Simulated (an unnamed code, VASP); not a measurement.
## Cross-check of HfTe2 between VASP and the unnamed code

Aim: how closely do two programs agree when they are given the same cell, functional and k mesh? The cell is taken from a series of runs on this material, whose earlier steps may have relaxed, scaled, displaced or heated it; both programs get it as it stands.

Method: plane waves, with VASP 6.6.1 beside it; LDA, in the unnamed code.

## Step 1: Set-up

The cell holds 3 atoms: 1 Hf and 2 Te. Cell: a = 3.802 Å, b = 3.717 Å, c = 31.000 Å, α = 90.0°, β = 90.0°, γ = 120.8°. Vacuum lies along c.

## Step 2: unnamed code: zone-centre phonons, LDA

The unnamed code runs on its PAW soft_1 files.

Second derivatives magnify differences that forces hide, and they need a tight electronic threshold.

input.yaml

```yaml
crystal:
  lattice:
    - [3.8019208911, 0.0, 0.0]
    - [-1.9009604455, 3.1937832727, 0.0]
    - [0.0, 0.0, 31.0]
  atoms:
    - { symbol: Hf, position: [0.3264832251, 0.6529664501, 0.3225806452] }
    - { symbol: Te, position: [0.6700917208, 0.3401834415, 0.3823983066] }
    - { symbol: Te, position: [0.6700917208, 0.3401834415, 0.2627629838] }
  periodic: [true, true, false]
kpoints:
  mp_grid: { grid: [12, 12, 1] }
hamiltonian:
  xc: lda
  pseudopotentials: { kind: paw, paw: { folder: soft_1 }, xc_functional: pbe }
scf:
  occupations: { method: gaussian, width: 0.02 }
output:
  eigenvalues: true
phonons:
  method: dfpt
```

Started as:

```sh
$ dft run input.yaml --threads 4 --pin off --max-ram 16384MiB --backend cpu --events-out ev --progress --plain --runs-dir out
```

Numbers of over 12 decimals in the logs are rounded to 6 here.

Output:

```text
Warning: crystal.symmetry: narrowed to the stabiliser of the run's FFT grids — unitary ops 4 → 2. A phonons.method: dfpt run fills in the rows of the dynamical matrix that it does not solve by its symmetry operations, which is exact only for operations that map its FFT grids onto themselves: filled in by any other, the frequencies could depend on the order in which like atoms are typed, or, by more than the grids' own error, on where the crystal sits among the grids' points. Excluded: 2 operations. The run can therefore solve more perturbations, solve them on more k-points, or both, and cost more. [rest of the remark cut]
Engine: dft, aarch64-unknown-linux-gnu
Pseudopotentials: kind: paw
Pseudopotential: Hf, paw, valence charge 26, recommended cutoff 420 eV (normal), soft_1/Hf.paw
Pseudopotential: Te, paw, valence charge 16, recommended cutoff 420 eV (normal), soft_1/Te.paw
Functional definition: SPW92
  exchange = slater_x
  correlation = pw_c
Crystal: 3 atoms, lattice volume = 376.418 Å³
Basis set: ecut = 420 eV, 7395 PW (Γ), exchange–correlation on 54×54×432 points (8 copies of the dense FFT grid, shifted against one another)
Bands: 35, of which v1, the nominal top of the filled ones, is band 29 counted from 1 (28 counted from 0)
Symmetry: 4 space group operations
k-points: 43 of 144 (irreducible under 2 space group operations, time reversal used)
Non-local potential: Hf, projectors of the file, l = 0: 3, l = 1: 2, l = 2: 2, l = 3: 3
Non-local potential: Te, projectors of the file, l = 0: 2, l = 1: 2, l = 2: 2, l = 3: 1
PAW form: soft (Blöchl's): semilocal exchange-correlation on the pseudo side does not see the compensation charge
PAW frozen core: Hf, regenerated for the run's functional, and the local potential with it (the file was generated under x = pbe(κ = 0.804, μ = 0.219515), c = pbe(β = 0.066725))
PAW frozen core: Te, regenerated for the run's functional, and the local potential with it (the file was generated under x = pbe(κ = 0.804, μ = 0.219515), c = pbe(β = 0.066725))
PAW one-centre angular grid: Hf, 590 points (default); XC on 64 Gauss nodes
PAW one-centre angular grid: Te, 590 points (default); XC on 64 Gauss nodes
Initial density: superposition of atomic densities (neutral atoms: chi_scale 0, normalization atom)
Initial wavefunctions: pseudopotential atomic-orbital guess
Functional: x = slater, c = lda
iter 1 solved again at ethr=1.88e-3 eV; its pass at ethr=3.10e-3 eV (dr2=1.09e0 eV) is discarded
SCF iter   1: F=—  HF=-29134.184379 eV  |F-HF|=—  |Δ(HF+E_count)|=         —  Δρ=1.37e-2  dr2=1.11e0  ethr=1.88e-3  ⟨swp⟩=1.6  Hψ=11904  notcnv=0
preconditioner: auto → LDOS  [insulator: Δε(μ)=0.097 eV  Ē_g=11.194 eV  σ=0.020 eV  W_gap=0.76  n_scr=44 (ndim 8)  ℏωp=10.5 eV  f_vac=0.748  D(μ)=1.32/eV (n_scr^D=6)  ε∞_Penn≈1.9  β→1.0]
SCF iter   2: F=—  HF=-29134.110984 eV  |F-HF|=—  |Δ(HF+E_count)|=   7.34e-2  Δρ=9.25e-3  dr2=1.22e0  ethr=1.88e-3  ⟨swp⟩=4.7  Hψ=4471  notcnv=0  defer=31
SCF iter   3: F=—  HF=-29133.853272 eV  |F-HF|=—  |Δ(HF+E_count)|=   2.58e-1  Δρ=2.72e-3  dr2=7.56e-2  ethr=1.88e-3  ⟨swp⟩=4.0  Hψ=3504  notcnv=0  defer=73
SCF iter   4: F=—  HF=-29133.834979 eV  |F-HF|=—  |Δ(HF+E_count)|=   1.83e-2  Δρ=8.54e-4  dr2=2.95e-3  ethr=1.30e-4  ⟨swp⟩=3.8  Hψ=3416  notcnv=0  defer=70
SCF iter   5: F=—  HF=-29133.835182 eV  |F-HF|=—  |Δ(HF+E_count)|=   2.03e-4  Δρ=3.48e-4  dr2=8.22e-4  ethr=5.08e-6  ⟨swp⟩=3.0  Hψ=3534  notcnv=0  defer=70
SCF iter   6: F=—  HF=-29133.834922 eV  |F-HF|=—  |Δ(HF+E_count)|=   2.61e-4  Δρ=1.42e-4  dr2=5.63e-5  ethr=1.42e-6  ⟨swp⟩=2.8  Hψ=2968  notcnv=0  defer=70
SCF iter   7: F=—  HF=-29133.834931 eV  |F-HF|=—  |Δ(HF+E_count)|=   9.30e-6  Δρ=4.88e-5  dr2=7.96e-6  ethr=9.70e-8  ⟨swp⟩=2.7  Hψ=2808  notcnv=0  defer=70
SCF iter   8: F=—  HF=-29133.834942 eV  |F-HF|=—  |Δ(HF+E_count)|=   1.09e-5  Δρ=6.89e-6  dr2=2.56e-7  ethr=1.37e-8  ⟨swp⟩=3.5  Hψ=3185  notcnv=0  defer=70
SCF iter   9: F=—  HF=-29133.835020 eV  |F-HF|=—  |Δ(HF+E_count)|=   7.83e-5  Δρ=2.10e-6  dr2=1.68e-8  ethr=4.42e-10  ⟨swp⟩=3.9  Hψ=3646  notcnv=0  defer=70
SCF iter  10: F=—  HF=-29133.835021 eV  |F-HF|=—  |Δ(HF+E_count)|=   1.92e-8  Δρ=8.13e-7  dr2=1.95e-9  ethr=2.90e-11  ⟨swp⟩=3.1  Hψ=3042  notcnv=0  defer=70
SCF iter  11: F=—  HF=-29133.835021 eV  |F-HF|=—  |Δ(HF+E_count)|=   5.53e-9  Δρ=1.59e-7  dr2=1.16e-10  ethr=3.36e-12  ⟨swp⟩=3.1  Hψ=3048  notcnv=0  defer=70
SCF iter  12: F=-29133.835021 eV  HF=-29133.835021 eV  |F-HF|=1.13e-10  |Δ(HF+E_count)|=   4.13e-9  Δρ=2.26e-8  dr2=1.86e-12  ethr=1.00e-12  ⟨swp⟩=21.0  Hψ=12762  notcnv=0
SCF 1 converged in 12 iterations: F = -29133.835021 eV  dr2 = 1.86e-12
  greatest PAW one-centre occupation: 0.999 electrons in one spin orbital (limit 2), on the Te atom at site 1 (counted from 0), in its partial waves of l = 2
DFPT response loops at Γ: preconditioner auto → none (partly filled bands, converged f_vac=0.753); β = 0.50; Broyden in place of MSR1
SCF converged after 12 iterations
Free energy (F): -29133.835021 eV
Harris-Foulkes:  -29133.835021 eV  (|F-HF|=1.13e-10)
Internal energy: -29133.834737 eV  (E = F + TS)
E sigma→0 (E₀):  -29133.834879 eV
Entropy (-TS):   -0.000283 eV (-0.094 meV/atom)
Fermi energy:    -5.325715 eV
--- Per-component energies (eV) ---
  E_band       = -1578.058442
  E_kinetic    = 757.359642
  E_local      = -162379.483150  (includes V_loc(G=0)·N_el)
  E_nonlocal   = 217.987316
  E_hartree    = 80576.582544
  E_xc         = -508.159407
  E_vxc        = -459.965494  (∫ρ·V_xc dr)
  E_paw        = -16494.327256  (= ΣΔE_a)
  E_vpaw       = -867.122044  (= ΣTr[D̂ρ^β])
  E_aug_tail   = 0.000263  (compensation charges beyond the density's cutoff)
  E_ewald      = 68692.390938
  E_core_change = 3.814372  (= ΣΔE_core)
  E_smearing   = -0.000283  (= −TS)
  E_closure    = 0.000000  (closes the sum)
  Σ components = -29133.835021   (vs F -29133.835021, Δ=0.00e0)
--- Band table (eV; the first three rows and the last of 43) ---
  k-point 0: bands = [... 25 lower, -6.3879, -6.2023, -5.5563, -5.0985, -4.3635, -2.0028, -1.9987 (-1.9986°), -1.7657 (-1.7657°), ... 2 higher]
  k-point 1: bands = [... 25 lower, -6.5626, -6.3365, -5.7176, -5.3240, -4.3775, -2.1653, -2.0988, -2.0095, ... 2 higher]
  k-point 2: bands = [... 25 lower, -6.9270, -6.2063, -6.0943, -5.8710, -4.5041, -2.4780, -2.2908, -2.2354, ... 2 higher]
  k-point 42: bands = [... 25 lower, -8.2653, -7.6273, -7.5715, -6.3362, -4.5989, -2.4841, -2.0617, -1.7768, ... 2 higher]
  ° read free of the cell's end (the report's vacuum.weakly_bound_levels)
--- Phonons (Γ-DFPT): 9 representative perturbations + reference, on 43 of 144 k-points (Σ response iterations 38) ---
  ASR residual: 5.610e-5 → 0.000e0 eV/Å²; symmetrization residual: 1.318e-5 eV/Å²
  The last average, over the group as it would stand without the narrowing to the FFT grids, took up to 3.109e-5 eV/Å² of the zone centre's force constants
  ASR residual per site (eV/Å²): 5.61e-5 2.46e-5 3.17e-5
  Γ frequencies (cm⁻¹): 0.00 0.00 0.00 58.74 75.82 101.82 120.93 158.39 176.67
  non-analytic LO–TO correction: not included (Born effective charges unavailable; polar crystals: no LO–TO splitting at Γ)
```

The job ended after 2.9 min (4 threads of Arm Neoverse V2, shared host; peak memory 1.9 GiB).

Reading the cycles: dr2 is the Hartree energy of the density residual (eV), the measure of convergence; HF is the Harris–Foulkes estimate of the energy, which meets the free energy F at convergence.

(Continued in part 2 of 2.)

[Lines on the potential files, build, host, timing and source positions are cut from VASP's logs without a mark.]

[Logs are printed without paths, hosts, clocks, repeated set-up lines and the standing remarks that a program may print on its own settings, such as how far it seeks lower states.]

[Hosts, paths, dates, database ids (printed as entryN), source tags and the programs' standing remarks are cut or masked in the printed files.]

[VASP runs that did not converge can be left out without a line of their own.]
